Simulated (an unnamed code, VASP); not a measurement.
## Cross-check of Te2Mo between VASP and the unnamed code

Aim: how closely do two programs agree when they are given the same cell, functional and k mesh? The cell is taken from a series of runs on this material, whose earlier steps may have relaxed, scaled, displaced or heated it; both programs get it as it stands.

Main program and level: unnamed code; plane waves, with VASP 6.6.1 beside it; PBEsol.

## 1. Starting point

The cell holds 3 atoms: 1 Mo and 2 Te. Its edges and angles: a = 3.430 Å, b = 3.533 Å, c = 30.424 Å, α = 90.0°, β = 90.0°, γ = 119.0°. Vacuum lies along c.

## 2. The unnamed code: zone-centre phonons, PBEsol

The unnamed code runs on its PAW soft_1 files.

Second derivatives magnify differences that forces hide, and they need a tight electronic threshold.

Contents of input.yaml:

```yaml
crystal:
  lattice:
    - [3.4296028271, 0.0, 0.0]
    - [-1.7148014135, 3.0889281, 0.0]
    - [0.0, 0.0, 30.424]
  atoms:
    - { symbol: Mo, position: [0.0, 0.0, 0.328687878] }
    - { symbol: Te, position: [0.3294170426, 0.6588340851, 0.3889218791] }
    - { symbol: Te, position: [0.6705829574, 0.3411659149, 0.2684538769] }
  periodic: [true, true, false]
kpoints:
  mp_grid: { grid: [15, 15, 1] }
hamiltonian:
  xc: pbesol
  pseudopotentials: { kind: paw, paw: { folder: soft_1 }, xc_functional: pbe }
scf:
  occupations: { method: methfessel_paxton, width: 0.2 }
output:
  eigenvalues: true
phonons:
  method: dfpt
```

Started as:

```sh
dft run input.yaml --threads 4 --pin off --max-ram 16384MiB --backend cpu --events-out ev --progress --plain --runs-dir out
```

Numbers of over 12 decimals in the logs are rounded to 6 here.

Output:

```text
Warning: crystal.symmetry: narrowed to the stabiliser of the run's FFT grids — unitary ops 4 → 2. A phonons.method: dfpt run fills in the rows of the dynamical matrix that it does not solve by its symmetry operations, which is exact only for operations that map its FFT grids onto themselves: filled in by any other, the frequencies could depend on the order in which like atoms are typed, or, by more than the grids' own error, on where the crystal sits among the grids' points. Excluded: 2 operations. The run can therefore solve more perturbations, solve them on more k-points, or both, and cost more. [rest of the remark cut]
Engine: dft, aarch64-unknown-linux-gnu
Pseudopotentials: kind: paw
Pseudopotential: Mo, paw, valence charge 14, recommended cutoff 420 eV (normal), soft_1/Mo.paw
Pseudopotential: Te, paw, valence charge 16, recommended cutoff 420 eV (normal), soft_1/Te.paw
Functional definition: PBEsol
  exchange = pbesol_x
  correlation = pbesol_c
Crystal: 3 atoms, lattice volume = 322.306 Å³
Basis set: ecut = 420 eV, 6251 PW (Γ), exchange–correlation on 48×48×432 points (8 copies of the dense FFT grid, shifted against one another)
Bands: 28, of which v1, the nominal top of the filled ones, is band 23 counted from 1 (22 counted from 0)
Symmetry: 4 space group operations
k-points: 64 of 225 (irreducible under 2 space group operations, time reversal used)
Non-local potential: Mo, projectors of the file, l = 0: 3, l = 1: 2, l = 2: 2, l = 3: 1
Non-local potential: Te, projectors of the file, l = 0: 2, l = 1: 2, l = 2: 2, l = 3: 1
PAW form: soft (Blöchl's): semilocal exchange-correlation on the pseudo side does not see the compensation charge
PAW frozen core: Mo, regenerated for the run's functional, and the local potential with it (the file was generated under x = pbe(κ = 0.804, μ = 0.219515), c = pbe(β = 0.066725))
PAW frozen core: Te, regenerated for the run's functional, and the local potential with it (the file was generated under x = pbe(κ = 0.804, μ = 0.219515), c = pbe(β = 0.066725))
PAW one-centre angular grid: Mo, 590 points (default); XC on 64 Gauss nodes
PAW one-centre angular grid: Te, 590 points (default); XC on 64 Gauss nodes
Initial density: superposition of atomic densities (neutral atoms: chi_scale 0, normalization atom)
Initial wavefunctions: pseudopotential atomic-orbital guess
Functional: x = pbesol(κ = 0.804, μ = 0.123457), c = pbesol(β = 0.046)
SCF iter   1: F=—  HF=-18701.668920 eV  |F-HF|=—  |Δ(HF+E_count)|=         —  Δρ=2.40e-2  dr2=2.56e0  ethr=3.10e-3  ⟨swp⟩=15.4  Hψ=13693  notcnv=0
preconditioner: auto → LDOS  [metal: Δε(μ)=0.034 eV  Ē_g=7.640 eV  σ=0.200 eV  W_gap=0.14  n_scr=18 (ndim 8)  ℏωp=8.8 eV  f_vac=0.737  D(μ)=1.18/eV (n_scr^D=6)  β→1.0]
SCF iter   2: F=—  HF=-18701.332596 eV  |F-HF|=—  |Δ(HF+E_count)|=   3.36e-1  S|Δr|=    0.00e0  Δρ=1.89e-2  dr2=1.55e0  ethr=3.10e-3  ⟨swp⟩=4.1  Hψ=4990  notcnv=0
SCF iter   3: F=—  HF=-18700.948225 eV  |F-HF|=—  |Δ(HF+E_count)|=   3.84e-1  S|Δr|=    0.00e0  Δρ=3.51e-3  dr2=5.85e-2  ethr=3.10e-3  ⟨swp⟩=4.3  Hψ=4795  notcnv=0
SCF iter   4: F=—  HF=-18700.935894 eV  |F-HF|=—  |Δ(HF+E_count)|=   1.23e-2  S|Δr|=    0.00e0  Δρ=5.47e-4  dr2=1.09e-3  ethr=1.27e-4  ⟨swp⟩=3.7  Hψ=4218  notcnv=0  defer=1
SCF iter   5: F=—  HF=-18700.935785 eV  |F-HF|=—  |Δ(HF+E_count)|=   1.09e-4  S|Δr|=    0.00e0  Δρ=1.72e-4  dr2=2.24e-4  ethr=2.36e-6  ⟨swp⟩=3.5  Hψ=4233  notcnv=0  defer=1
SCF iter   6: F=—  HF=-18700.935776 eV  |F-HF|=—  |Δ(HF+E_count)|=   8.93e-6  S|Δr|=    0.00e0  Δρ=4.76e-5  dr2=9.85e-6  ethr=4.86e-7  ⟨swp⟩=3.8  Hψ=3979  notcnv=0  defer=1
SCF iter   7: F=—  HF=-18700.935781 eV  |F-HF|=—  |Δ(HF+E_count)|=   4.59e-6  S|Δr|=    0.00e0  Δρ=1.13e-5  dr2=2.80e-7  ethr=2.14e-8  ⟨swp⟩=3.8  Hψ=3949  notcnv=0  defer=1
SCF iter   8: F=—  HF=-18700.935870 eV  |F-HF|=—  |Δ(HF+E_count)|=   8.97e-5  S|Δr|=    0.00e0  Δρ=2.18e-6  dr2=1.43e-8  ethr=6.10e-10  ⟨swp⟩=3.2  Hψ=3973  notcnv=0  defer=2
SCF iter   9: F=—  HF=-18700.935870 eV  |F-HF|=—  |Δ(HF+E_count)|=   3.24e-8  S|Δr|=    0.00e0  Δρ=4.06e-7  dr2=8.56e-10  ethr=3.11e-11  ⟨swp⟩=3.9  Hψ=4462  notcnv=0  defer=2
SCF iter  10: F=—  HF=-18700.935870 eV  |F-HF|=—  |Δ(HF+E_count)|=   3.82e-9  S|Δr|=    0.00e0  Δρ=1.39e-7  dr2=7.62e-11  ethr=1.86e-12  ⟨swp⟩=3.7  Hψ=4108  notcnv=0  defer=2
SCF iter  11: F=-18700.935870 eV  HF=-18700.935870 eV  |F-HF|=1.42e-10  |Δ(HF+E_count)|=  7.46e-10  S|Δr|=    0.00e0  Δρ=3.92e-8  dr2=6.20e-12  ethr=1.00e-12  ⟨swp⟩=16.9  Hψ=14573  notcnv=0
SCF 1 converged in 11 iterations: F = -18700.935870 eV  dr2 = 6.20e-12
  greatest PAW one-centre occupation: 0.998 electrons in one spin orbital (limit 2), on the Mo atom at site 0 (counted from 0), in its partial waves of l = 0
DFPT response loops at Γ: preconditioner auto → none (partly filled bands, converged f_vac=0.743); β = 0.50; Broyden in place of MSR1
SCF converged after 11 iterations
Stability not checked: this state was not tested for a lower state beside it, because cold or Methfessel-Paxton smearing, or corrected tetrahedra, fill the levels in a way that the test cannot read (fill_not_monotonic; see scf.lower_state_search)
Free energy (F): -18700.935870 eV
Harris-Foulkes:  -18700.935870 eV  (|F-HF|=1.42e-10)
Internal energy: -18700.938837 eV  (E = F + TS)
E sigma→0 (E₀):  -18700.936612 eV
Entropy (-TS):   0.002966 eV (0.989 meV/atom)
Fermi energy:    -4.250876 eV
Step filling:    the computed levels leave a gap of 0.0531 eV = 0.3 smearing widths at the electron count; against every level under it full and every level over it empty, smearing changes F+E_penalty+E_count by +1.445 meV and its σ→0 estimate by +0.703 meV
--- Per-component energies (eV) ---
  E_band       = -1363.900685
  E_kinetic    = 767.939383
  E_local      = -107838.584555  (includes V_loc(G=0)·N_el)
  E_nonlocal   = 289.008770
  E_hartree    = 53397.834004
  E_xc         = -417.904870
  E_vxc        = -422.575465  (∫ρ·V_xc dr)
  E_paw        = -12342.904560  (= ΣΔE_a)
  E_vpaw       = -955.356732  (= ΣTr[D̂ρ^β])
  E_aug_tail   = 0.000218  (compensation charges beyond the density's cutoff)
  E_ewald      = 47442.713851
  E_core_change = 0.958922  (= ΣΔE_core)
  E_smearing   = 0.002966  (= −TS)
  E_closure    = -0.000000  (closes the sum)
  Σ components = -18700.935870   (vs F -18700.935870, Δ=0.00e0)
--- Band table (eV; the first three rows and the last of 64) ---
  k-point 0: bands = [... 19 lower, -6.6829, -5.5728, -5.2309, -4.9418, -3.0964, -2.6808, -0.7771, -0.6373, ... 1 higher]
  k-point 1: bands = [... 19 lower, -6.6338, -5.5891, -5.3732, -5.0162, -3.3217, -2.6527, -1.2322 (-1.2322°), -0.6247, ... 1 higher]
  k-point 2: bands = [... 19 lower, -6.4971, -5.9176, -5.5312, -5.1761, -3.6665, -2.6328, -2.0271, -0.8418, ... 1 higher]
  k-point 63: bands = [... 19 lower, -7.7422, -7.4977, -6.7558, -4.5633, -4.1896, -3.1377, -2.8750, -1.1165, ... 1 higher]
  ° read free of the cell's end (the report's vacuum.weakly_bound_levels)
--- Phonons (Γ-DFPT): 9 representative perturbations + reference, on 64 of 225 k-points (Σ response iterations 37) ---
  ASR residual: 1.278e-4 → 0.000e0 eV/Å²; symmetrization residual: 8.259e-5 eV/Å²
  The last average, over the group as it would stand without the narrowing to the FFT grids, took up to 1.715e-5 eV/Å² of the zone centre's force constants
  ASR residual per site (eV/Å²): 1.28e-4 4.35e-5 7.77e-5
  Γ frequencies (cm⁻¹): 0.00 0.00 0.00 111.32 113.30 159.99 168.07 178.47 251.19
  non-analytic LO–TO correction: not included (Born effective charges unavailable; polar crystals: no LO–TO splitting at Γ)
```

The job ended after 2.8 min (4 threads of Arm Neoverse V1, shared host; peak memory 2.1 GiB).

The column dr2 measures how far the density is from self-consistency, as an energy; F and HF (Harris–Foulkes) agree once it is small.

(Continued in part 2 of 3.)

[Lines on the potential files, build, host, timing and source positions are cut from VASP's logs without a mark.]

[Logs are printed without paths, hosts, clocks, repeated set-up lines and the standing remarks that a program may print on its own settings, such as how far it seeks lower states.]

[Hosts, paths, dates, database ids (printed as entryN), source tags and the programs' standing remarks are cut or masked in the printed files.]

[VASP runs that did not converge can be left out without a line of their own.]
